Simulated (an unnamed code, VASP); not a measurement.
## W2C in two plane-wave programs

Wanted: the spread between two codes on one cell, functional and k mesh. The cell is taken from a series of runs on this material, whose earlier steps may have relaxed, scaled, displaced or heated it; both programs get it as it stands.

Main program and level: unnamed code; plane waves, with VASP 6.6.1 beside it; PBE.

**1. The structure**

The cell holds 3 atoms: 1 C and 2 W. Cell: a = 2.816 Å, b = 2.816 Å, c = 28.600 Å, α = 90.0°, β = 90.0°, γ = 120.0°. Vacuum lies along c.

**2. VASP: zone-centre phonons, PBE**

Second derivatives magnify differences that forces hide, and they need a tight electronic threshold.

Lines of VASP's logs that name or quote its potential files are left out.

Input file INCAR:

```
SYSTEM = W2C
PREC = Accurate
ENCUT = 600
EDIFF = 1E-08
NELM = 120
ISMEAR = 1
SIGMA = 0.2
LREAL = .FALSE.
ALGO = Normal
GGA = PE
NBANDS = 14
LASPH = .TRUE.
LORBIT = 11
LWAVE = .FALSE.
LCHARG = .FALSE.
ISIF = 2
LDIPOL = .TRUE.
IDIPOL = 3
DIPOL = 0.5 0.5 0.35
LVHAR = .TRUE.
IBRION = 8
GGA_COMPAT = .FALSE.
NELMDL = -8
KPAR = 2
```

Input file POSCAR:

```
W2C
1.0
    2.8164497571      0.0000000000      0.0000000000
   -1.4082248786      2.4391170382      0.0000000000
    0.0000000000      0.0000000000     28.6000000000
C W
1 2
Direct
    0.0000000000      0.0000000000      0.3496503497
    0.3333333333      0.6666666667      0.3972100659
    0.6666666667      0.3333333333      0.3020906335
```

Input file KPOINTS:

```
Automatic mesh
0
Gamma
18 18 1
0 0 0
```

The projector-augmented-wave data sets are C and W (PBE family, release 64).

Command:

```sh
mpirun -np 2 vasp_std
```

Numbers of over 12 decimals in the logs are rounded to 6 here.

Log:

```text
[banner, memory and clock lines left out]
running    2 mpi-ranks, on    1 nodes
 distrk:  each k-point on    1 cores,    2 groups
 distr:  one band on    1 cores,    1 groups

 POSCAR found type information on POSCAR C W
 POSCAR found :  2 types and       3 ions
 LDA part: xc-table for (Slater+PW92), standard interpolation
 POSCAR, INCAR and KPOINTS ok, starting setup
 FFT: planning ... GRIDC
 FFT: planning ... GRID_SOFT
 FFT: planning ... GRID
 WAVECAR not read
 entering main loop
       N       E                     dE             d eps       ncg     rms          rms(c)
DAV:   1     0.108647846963E+03    0.10865E+03   -0.56139E+03  1036   0.921E+02
DAV:   2    -0.231852887305E+02   -0.13183E+03   -0.12452E+03  1808   0.188E+02
DAV:   3    -0.362212357570E+02   -0.13036E+02   -0.12625E+02  1432   0.682E+01
DAV:   4    -0.366696058715E+02   -0.44837E+00   -0.44339E+00  1526   0.144E+01
DAV:   5    -0.366807153408E+02   -0.11109E-01   -0.11100E-01  1432   0.198E+00
DAV:   6    -0.366811982461E+02   -0.48291E-03   -0.48288E-03  1600   0.359E-01
DAV:   7    -0.366812085151E+02   -0.10269E-04   -0.10269E-04  1456   0.432E-02
DAV:   8    -0.366812091742E+02   -0.65914E-06   -0.65886E-06  1606   0.678E-03    0.377E+01
DAV:   9    -0.324330246401E+02    0.42482E+01   -0.18571E+01  1456   0.261E+01    0.134E+01
DAV:  10    -0.321465466315E+02    0.28648E+00   -0.17684E+00  1196   0.971E+00    0.707E+00
DAV:  11    -0.320953202993E+02    0.51226E-01   -0.23298E-01  1432   0.362E+00    0.906E-01
DAV:  12    -0.320875364739E+02    0.77838E-02   -0.33177E-02  1468   0.115E+00    0.303E-01
DAV:  13    -0.320864498455E+02    0.10866E-02   -0.49263E-03  1530   0.485E-01    0.104E-01
DAV:  14    -0.320863094150E+02    0.14043E-03   -0.24886E-04  1538   0.117E-01    0.589E-02
[...]
DAV:  21    -0.320866478046E+02   -0.13193E-04   -0.75612E-07  1342   0.259E-03    0.111E-03
DAV:  22    -0.320866538630E+02   -0.60585E-05   -0.17726E-07  1236   0.953E-04    0.621E-04
DAV:  23    -0.320866577416E+02   -0.38785E-05   -0.12241E-07  1204   0.865E-04    0.176E-04
DAV:  24    -0.320866593866E+02   -0.16450E-05   -0.50449E-08  1236   0.494E-04    0.614E-05
DAV:  25    -0.320866596008E+02   -0.21428E-06   -0.24614E-09  1154   0.164E-04    0.705E-05
DAV:  26    -0.320866597793E+02   -0.17845E-06   -0.40749E-09  1016   0.150E-04    0.309E-05
DAV:  27    -0.320866598014E+02   -0.22160E-07   -0.39981E-10   968   0.736E-05    0.128E-05
DAV:  28    -0.320866598065E+02   -0.50752E-08   -0.77952E-11   884   0.332E-05
   1 F= -.32086660E+02 E0= -.32085796E+02  d E =-.259008E-02
 Linear response reoptimize wavefunctions to high precision
DAV:   1    -0.320866598085E+02   -0.20179E-08   -0.43739E-11   956   0.216E-05
DAV:   2    -0.320866598086E+02   -0.30013E-10    0.95507E-12   836   0.931E-06
 Linear response DOF=           4
 Linear response progress:
  Degree of freedom:   1/  4
       N       E                     dE             d eps       ncg     rms          rms(c)
RMM:   1    -0.120091678758E+00   -0.12009E+00    0.54433E-02  6217   0.202E+00
RMM:   2    -0.118026363418E+00    0.20653E-02   -0.40888E-03  4112   0.510E-01    0.260E-01
RMM:   3    -0.118299900885E+00   -0.27354E-03   -0.86972E-04  3992   0.183E-01    0.138E-01
RMM:   4    -0.119436475450E+00   -0.11366E-02   -0.78848E-04  3887   0.161E-01    0.242E-02
RMM:   5    -0.119277957084E+00    0.15852E-03   -0.37142E-05  4188   0.415E-02    0.229E-03
RMM:   6    -0.119303043978E+00   -0.25087E-04   -0.29382E-06  4502   0.858E-03    0.135E-03
RMM:   7    -0.119289060066E+00    0.13984E-04   -0.35581E-07  4295   0.297E-03    0.391E-04
RMM:   8    -0.119293855752E+00   -0.47957E-05   -0.31693E-07  4437   0.102E-03    0.144E-04
RMM:   9    -0.119292757586E+00    0.10982E-05   -0.16512E-07  4519   0.357E-04    0.124E-05
RMM:  10    -0.119292810873E+00   -0.53287E-07   -0.77825E-08  4832   0.923E-05    0.843E-06
RMM:  11    -0.119292761176E+00    0.49697E-07   -0.23699E-08  4498   0.306E-05    0.291E-06
RMM:  12    -0.119292800651E+00   -0.39475E-07   -0.24166E-08  4699   0.105E-05    0.816E-07
RMM:  13    -0.119292799201E+00    0.14500E-08   -0.65643E-10  4028   0.396E-06    0.207E-07
 first order change of Fermi-energy   0.91591E-03
 force on displaced ion       1 direction 1 : -14.614   0.000   0.000
 Linear response progress:
  Degree of freedom:   2/  4
       N       E                     dE             d eps       ncg     rms          rms(c)
RMM:   1    -0.153626645779E+00   -0.15363E+00    0.53719E-02  2670   0.228E+00
RMM:   2    -0.152979219560E+00    0.64743E-03   -0.59572E-03  1658   0.598E-01    0.712E-01
RMM:   3    -0.178417083375E+00   -0.25438E-01   -0.48389E-02  2083   0.885E-01    0.700E-01
RMM:   4    -0.147070559824E+00    0.31347E-01   -0.30949E-02  1988   0.738E-01    0.452E-01
RMM:   5    -0.145734920103E+00    0.13356E-02   -0.14316E-03  1546   0.193E-01    0.108E-01
RMM:   6    -0.145337573508E+00    0.39735E-03   -0.37285E-04  1715   0.964E-02    0.706E-03
RMM:   7    -0.145324734936E+00    0.12839E-04   -0.76082E-06  1726   0.151E-02    0.442E-03
RMM:   8    -0.145312399066E+00    0.12336E-04   -0.38344E-06  1680   0.823E-03    0.190E-03
RMM:   9    -0.145323135186E+00   -0.10736E-04   -0.44005E-07  1822   0.226E-03    0.133E-03
RMM:  10    -0.145343073886E+00   -0.19939E-04   -0.18872E-06  1752   0.353E-03    0.670E-04
RMM:  11    -0.145345234145E+00   -0.21603E-05   -0.25907E-09  1834   0.121E-03    0.336E-04
RMM:  12    -0.145341784601E+00    0.34495E-05   -0.70712E-07  1905   0.154E-03    0.233E-04
RMM:  13    -0.145340212066E+00    0.15725E-05    0.99536E-08  1852   0.636E-04    0.145E-04
RMM:  14    -0.145339156091E+00    0.10560E-05   -0.26165E-08  1928   0.439E-04    0.514E-05
RMM:  15    -0.145338508892E+00    0.64720E-06    0.14770E-07  1819   0.206E-04    0.164E-05
RMM:  16    -0.145338318685E+00    0.19021E-06    0.11372E-07  1876   0.115E-04    0.162E-05
RMM:  17    -0.145338412875E+00   -0.94190E-07    0.49822E-08  1853   0.467E-05    0.102E-05
RMM:  18    -0.145338631148E+00   -0.21827E-06    0.38880E-08  1824   0.415E-05    0.118E-05
RMM:  19    -0.145338760844E+00   -0.12970E-06    0.17787E-08  1752   0.159E-05    0.508E-06
RMM:  20    -0.145339034428E+00   -0.27358E-06    0.50847E-09  1742   0.188E-05    0.249E-06
RMM:  21    -0.145339082569E+00   -0.48140E-07    0.47984E-09  1741   0.564E-06    0.110E-06
RMM:  22    -0.145339120721E+00   -0.38152E-07   -0.35838E-10  1630   0.509E-06    0.406E-07
RMM:  23    -0.145339122154E+00   -0.14332E-08    0.38413E-10  1211   0.234E-06    0.199E-07
 first order change of Fermi-energy  -0.29108E-01
 force on displaced ion       1 direction 3 :  -0.000   0.000 -19.460
 Linear response progress:
  Degree of freedom:   3/  4
       N       E                     dE             d eps       ncg     rms          rms(c)
RMM:   1    -0.110176396614E+00   -0.11018E+00   -0.98180E-02  8115   0.197E+00
RMM:   2    -0.107961393996E+00    0.22150E-02   -0.30828E-03  7074   0.361E-01    0.198E-01
RMM:   3    -0.106867809297E+00    0.10936E-02   -0.52064E-04  7339   0.132E-01    0.118E-01
RMM:   4    -0.106271865124E+00    0.59594E-03   -0.61814E-04  7268   0.150E-01    0.205E-02
RMM:   5    -0.106286078355E+00   -0.14213E-04   -0.11126E-05  8159   0.191E-02    0.293E-03
RMM:   6    -0.106286460250E+00   -0.38190E-06   -0.82415E-07  7939   0.416E-03    0.109E-03
RMM:   7    -0.106285983401E+00    0.47685E-06   -0.17167E-07  8269   0.158E-03    0.782E-04
RMM:   8    -0.106284324493E+00    0.16589E-05   -0.12335E-08  7908   0.808E-04    0.184E-04
RMM:   9    -0.106283666071E+00    0.65842E-06   -0.37805E-08  8494   0.281E-04    0.523E-05
RMM:  10    -0.106283645245E+00    0.20826E-07   -0.11641E-07  8172   0.108E-04    0.126E-05
RMM:  11    -0.106283677680E+00   -0.32436E-07   -0.32553E-08  8777   0.313E-05    0.594E-06
RMM:  12    -0.106283701176E+00   -0.23496E-07    0.12504E-09  7904   0.141E-05    0.137E-06
RMM:  13    -0.106283704788E+00   -0.36121E-08    0.53218E-10  8128   0.554E-06    0.511E-07
 first order change of Fermi-energy   0.39663E-03
 force on displaced ion       2 direction 1 :  -7.249   0.001   0.000
 Linear response progress:
  Degree of freedom:   4/  4
       N       E                     dE             d eps       ncg     rms          rms(c)
RMM:   1    -0.182418013639E+00   -0.18242E+00    0.41566E-02  2787   0.274E+00
RMM:   2    -0.174654518764E+00    0.77635E-02   -0.13495E-02  1633   0.959E-01    0.697E-01
RMM:   3    -0.272361877545E+00   -0.97707E-01   -0.15766E-01  2159   0.160E+00    0.145E+00
RMM:   4    -0.149636052167E+00    0.12273E+00   -0.59909E-02  1914   0.104E+00    0.300E-01
RMM:   5    -0.149828333732E+00   -0.19228E-03   -0.20309E-03  1788   0.228E-01    0.900E-02
RMM:   6    -0.150057399158E+00   -0.22907E-03   -0.10164E-04  1722   0.571E-02    0.203E-02
RMM:   7    -0.150130313623E+00   -0.72914E-04   -0.10126E-05  1714   0.203E-02    0.719E-03
RMM:   8    -0.150180256392E+00   -0.49943E-04   -0.35048E-06  1787   0.846E-03    0.411E-03
RMM:   9    -0.150211152383E+00   -0.30896E-04   -0.15296E-06  1772   0.445E-03    0.186E-03
RMM:  10    -0.150246266556E+00   -0.35114E-04   -0.12894E-06  1793   0.341E-03    0.821E-04
RMM:  11    -0.150255869068E+00   -0.96025E-05   -0.12325E-06  1935   0.221E-03    0.517E-04
RMM:  12    -0.150264081285E+00   -0.82122E-05   -0.97734E-07  1874   0.165E-03    0.254E-04
RMM:  13    -0.150259006746E+00    0.50745E-05   -0.52837E-07  1958   0.119E-03    0.123E-04
RMM:  14    -0.150256597537E+00    0.24092E-05    0.53451E-08  1887   0.506E-04    0.601E-05
RMM:  15    -0.150255265674E+00    0.13319E-05   -0.24435E-08  1886   0.337E-04    0.368E-05
RMM:  16    -0.150254731641E+00    0.53403E-06    0.22966E-07  1852   0.142E-04    0.168E-05
RMM:  17    -0.150254798261E+00   -0.66620E-07    0.14188E-07  1833   0.707E-05    0.105E-05
RMM:  18    -0.150255188111E+00   -0.38985E-06    0.70036E-08  1820   0.584E-05    0.899E-06
RMM:  19    -0.150255390412E+00   -0.20230E-06    0.38877E-08  1903   0.167E-05    0.762E-06
RMM:  20    -0.150255923874E+00   -0.53346E-06    0.12405E-09  1786   0.226E-05    0.422E-06
RMM:  21    -0.150256052857E+00   -0.12898E-06    0.51473E-09  1845   0.846E-06    0.163E-06
RMM:  22    -0.150256167231E+00   -0.11437E-06    0.32011E-09  1659   0.851E-06    0.551E-07
RMM:  23    -0.150256177867E+00   -0.10636E-07    0.43651E-09  1560   0.394E-06    0.284E-07
RMM:  24    -0.150256178058E+00   -0.19101E-09    0.23227E-09  1127   0.314E-06    0.135E-07
 first order change of Fermi-energy   0.32055E+00
 force on displaced ion       2 direction 3 :   0.000  -0.000 -19.934
 Linear response finished
```

Hardware: 2 MPI ranks of Intel Xeon Platinum 8375C at 2.90GHz (Ice Lake), shared host.

Parts of OUTCAR (step 2):

```text
ion  position               nearest neighbor table
   1  0.000  0.000  0.350-   2 2.12   3 2.12   3 2.12   2 2.12   3 2.12   2 2.12
   2  0.333  0.667  0.397-   1 2.12   1 2.12   1 2.12   3 3.17   3 3.17   3 3.17
   3  0.667  0.333  0.302-   1 2.12   1 2.12   1 2.12   2 3.17   2 3.17   2 3.17

  LATTYP: Found a hexagonal cell.
 ALAT       =     2.8164497571
 C/A-ratio  =    10.1546281548

 Subroutine GETGRP returns: Found 12 space group operations
 (whereof  6 operations were pure point group operations)

The static configuration has the point symmetry C_3v.
 The point group associated with its full space group is D_3d.

 Found     37 irreducible k-points:

   k-points           NKPTS =     37   k-points in BZ     NKDIM =     37   number of bands    NBANDS=     14

   dimension x,y,z NGX =    24 NGY =   24 NGZ =  240
   dimension x,y,z NGXF=    48 NGYF=   48 NGZF=  480

   ENCUT  =  600.0 eV  44.10 Ry    6.64 a.u.   5.63  5.63 57.12*2*pi/ulx,y,z

   NELECT =      16.0000    total number of electrons

 k-points in reciprocal lattice and weights: Automatic mesh
   0.00000000  0.00000000  0.00000000       0.003
   0.05555556  0.00000000  0.00000000       0.019
   0.11111111  0.00000000  0.00000000       0.019
   0.16666667  0.00000000  0.00000000       0.019
   0.22222222  0.00000000  0.00000000       0.019
   0.27777778  0.00000000  0.00000000       0.019
   0.33333333  0.00000000  0.00000000       0.019
   0.38888889  0.00000000  0.00000000       0.019
   0.44444444  0.00000000  0.00000000       0.019
[...]
0.33333333  0.27777778  0.00000000       0.037
   0.33333333  0.33333333  0.00000000       0.006

 dipolmoment           0.000000      0.000000      0.000000 electrons x Angstroem

 average (electrostatic) potential at core
       1 -58.0106       2 -48.4572       3 -48.4572

  Total        2.7542184      2.7542184     -0.0136860     -0.0000000      0.0000000     -0.0000000
  in kB       22.4599238     22.4599238     -0.1116059     -0.0000000      0.0000000     -0.0000000
  external PRESSURE =      14.9360806 kB  Pullay stress =       0.0000000 kB

  energy-cutoff  :      600.00
  volume of cell :      196.47
      direct lattice vectors                 reciprocal lattice vectors
     2.816449757  0.000000000  0.000000000     0.355056928  0.204992213  0.000000000
    -1.408224879  2.439117038  0.000000000     0.000000000  0.409984426  0.000000000
     0.000000000  0.000000000 28.600000000     0.000000000  0.000000000  0.034965035

 POSITION                                       TOTAL-FORCE (eV/Angst)
 -----------------------------------------------------------------------------------
      0.00000      0.00000     10.00000        -0.000000      0.000000      0.000000
     -0.00000      1.62608     11.36021         0.000000      0.000000      0.003718
      1.40822      0.81304      8.63979        -0.000000      0.000000     -0.003718
 -----------------------------------------------------------------------------------
    total drift:                                0.000000     -0.000000      0.000007

 Eigenvectors and eigenvalues of the dynamical matrix
 ----------------------------------------------------

   1 f  =   20.573145 THz   129.264880 2PiTHz  686.246235 cm-1    85.083651 meV
             X         Y         Z           dx          dy          dz
      0.000000  0.000000 10.000000    -0.000000    0.000000    0.967440
     -0.000000  1.626078 11.360208     0.000000   -0.000000   -0.178969
      1.408225  0.813039  8.639792     0.000000   -0.000000   -0.178969

   2 f  =   17.523692 THz   110.104603 2PiTHz  584.527441 cm-1    72.472134 meV
             X         Y         Z           dx          dy          dz
      0.000000  0.000000 10.000000     0.303864   -0.935960    0.000000
     -0.000000  1.626078 11.360208    -0.038842    0.119642   -0.000000
      1.408225  0.813039  8.639792    -0.038842    0.119642   -0.000000

   3 f  =   17.523692 THz   110.104603 2PiTHz  584.527441 cm-1    72.472134 meV
             X         Y         Z           dx          dy          dz
      0.000000  0.000000 10.000000     0.935960    0.303864   -0.000000
     -0.000000  1.626078 11.360208    -0.119642   -0.038842    0.000000
      1.408225  0.813039  8.639792    -0.119642   -0.038842    0.000000

   4 f  =    5.314837 THz    33.394107 2PiTHz  177.283884 cm-1    21.980390 meV
             X         Y         Z           dx          dy          dz
      0.000000  0.000000 10.000000     0.000000   -0.000000   -0.000000
     -0.000000  1.626078 11.360208    -0.000000    0.000000   -0.707107
      1.408225  0.813039  8.639792     0.000000   -0.000000    0.707107

   5 f  =    3.091110 THz    19.422016 2PiTHz  103.108325 cm-1    12.783797 meV
             X         Y         Z           dx          dy          dz
      0.000000  0.000000 10.000000     0.000000   -0.000000    0.000000
     -0.000000  1.626078 11.360208    -0.218304    0.672565    0.000000
      1.408225  0.813039  8.639792     0.218304   -0.672565    0.000000

   6 f  =    3.091110 THz    19.422016 2PiTHz  103.108325 cm-1    12.783797 meV
             X         Y         Z           dx          dy          dz
      0.000000  0.000000 10.000000     0.000000    0.000000   -0.000000
     -0.000000  1.626078 11.360208    -0.672565   -0.218304   -0.000000
      1.408225  0.813039  8.639792     0.672565    0.218304   -0.000000

   7 f/i=    0.000690 THz     0.004336 2PiTHz    0.023020 cm-1     0.002854 meV
             X         Y         Z           dx          dy          dz
      0.000000  0.000000 10.000000    -0.055144   -0.169130    0.000000
     -0.000000  1.626078 11.360208    -0.215697   -0.661553    0.000000
      1.408225  0.813039  8.639792    -0.215697   -0.661553    0.000000

   8 f/i=    0.000690 THz     0.004336 2PiTHz    0.023020 cm-1     0.002854 meV
             X         Y         Z           dx          dy          dz
      0.000000  0.000000 10.000000    -0.169130    0.055144   -0.000000
     -0.000000  1.626078 11.360208    -0.661553    0.215697   -0.000000
      1.408225  0.813039  8.639792    -0.661553    0.215697   -0.000000

   9 f/i=    1.588886 THz     9.983263 2PiTHz   52.999522 cm-1     6.571100 meV
             X         Y         Z           dx          dy          dz
      0.000000  0.000000 10.000000     0.000000    0.000000    0.253100
     -0.000000  1.626078 11.360208     0.000000    0.000000    0.684084
      1.408225  0.813039  8.639792     0.000000    0.000000    0.684084

 ELASTIC MODULI CONTR FROM IONIC RELAXATION (kBar)
 Direction    XX          YY          ZZ          XY          YZ          ZX
 --------------------------------------------------------------------------------
 XX        -287.2511   -106.8811   -354.7610      0.0000    106.4658     -0.0000
 YY        -106.8811   -287.2511   -354.7610      0.0000   -106.4658      0.0000
 ZZ        -354.7610   -354.7610   -638.6455      0.0000      0.0000      0.0000
 XY           0.0000      0.0000      0.0000    -90.1850      0.0000    115.2720
 YZ         106.4658   -106.4658      0.0000      0.0000   -125.6857      0.0000
 ZX          -0.0000      0.0000      0.0000    115.2720      0.0000   -147.3375
 --------------------------------------------------------------------------------

 vacuum level on the upper side and lower side of the slab         2.571         2.571
```

Energies printed during the response cycles are not total energies of the cell. The data set W keeps the semicore shell frozen, which is cheaper and a little less accurate.

**A fault in the set-up: the dipole correction in a response run**

The input of VASP's phonon run in step 2 combines linear response (IBRION = 8) with the dipole correction (LDIPOL). VASP doesn't warn of that, but in this version the combination can spoil the modes that move atoms along the normal. The modes show it: a free slab can be moved in any direction at no cost, so three of them must be zero, yet only two lie within 10 cm⁻¹ of zero.

The rerun leaves the dipole correction out. Changes to INCAR:

```diff
-LDIPOL = .TRUE.
-IDIPOL = 3
-DIPOL = 0.5 0.5 0.35
-LVHAR = .TRUE.
-KPAR = 2
+KPAR = 4
```

KPAR shares the k points among the ranks. Before and after:

| run | LDIPOL |
| --- | --- |
| first run | on |
| rerun | off |
| finite displacements | on |

The modes in cm⁻¹, with imaginary ones negative and each column sorted, so that a row need not be the same vibration throughout:

| no. | first run | rerun | finite displacements |
| --- | --- | --- | --- |
| 1 | -53.0 | -0.1 | 0.0 |
| 2 | 0.0 | 0.0 | 0.0 |
| 3 | 0.0 | 0.0 | 0.0 |
| 4 | 103.1 | 103.1 | 103.1 |
| 5 | 103.1 | 103.1 | 103.1 |
| 6 | 177.3 | 177.3 | 177.3 |
| 7 | 584.5 | 584.5 | 584.5 |
| 8 | 584.5 | 584.5 | 584.5 |
| 9 | 686.2 | 747.5 | 747.5 |

Finite displacements (IBRION = 6) are an independent check, and do work with the dipole correction. Row by row, the rerun and that check differ by at most 0.1 cm⁻¹. The first run was on 2 MPI ranks of Intel Xeon Platinum 8375C at 2.90GHz (Ice Lake), shared host. The new runs used another build of VASP 6.6.1, on 4 MPI ranks of AMD EPYC (Zen 3) in a virtual machine, shared host.

Row by row, the first run and the rerun differ most at no. 1 (-53.0 against -0.1 cm⁻¹) and no. 9 (686.2 against 747.5 cm⁻¹). These values supersede the first ones. Other numbers and conclusions above still rest on the first settings, and may be off too.

(Part 1 of 2 ends here.)

[Lines on the potential files, build, host, timing and source positions are cut from VASP's logs without a mark.]

[Logs are printed without paths, hosts, clocks, repeated set-up lines and the standing remarks that a program may print on its own settings, such as how far it seeks lower states.]

[Hosts, paths, dates, database ids (printed as entryN), source tags and the programs' standing remarks are cut or masked in the printed files.]

[VASP runs that did not converge can be left out without a line of their own.]
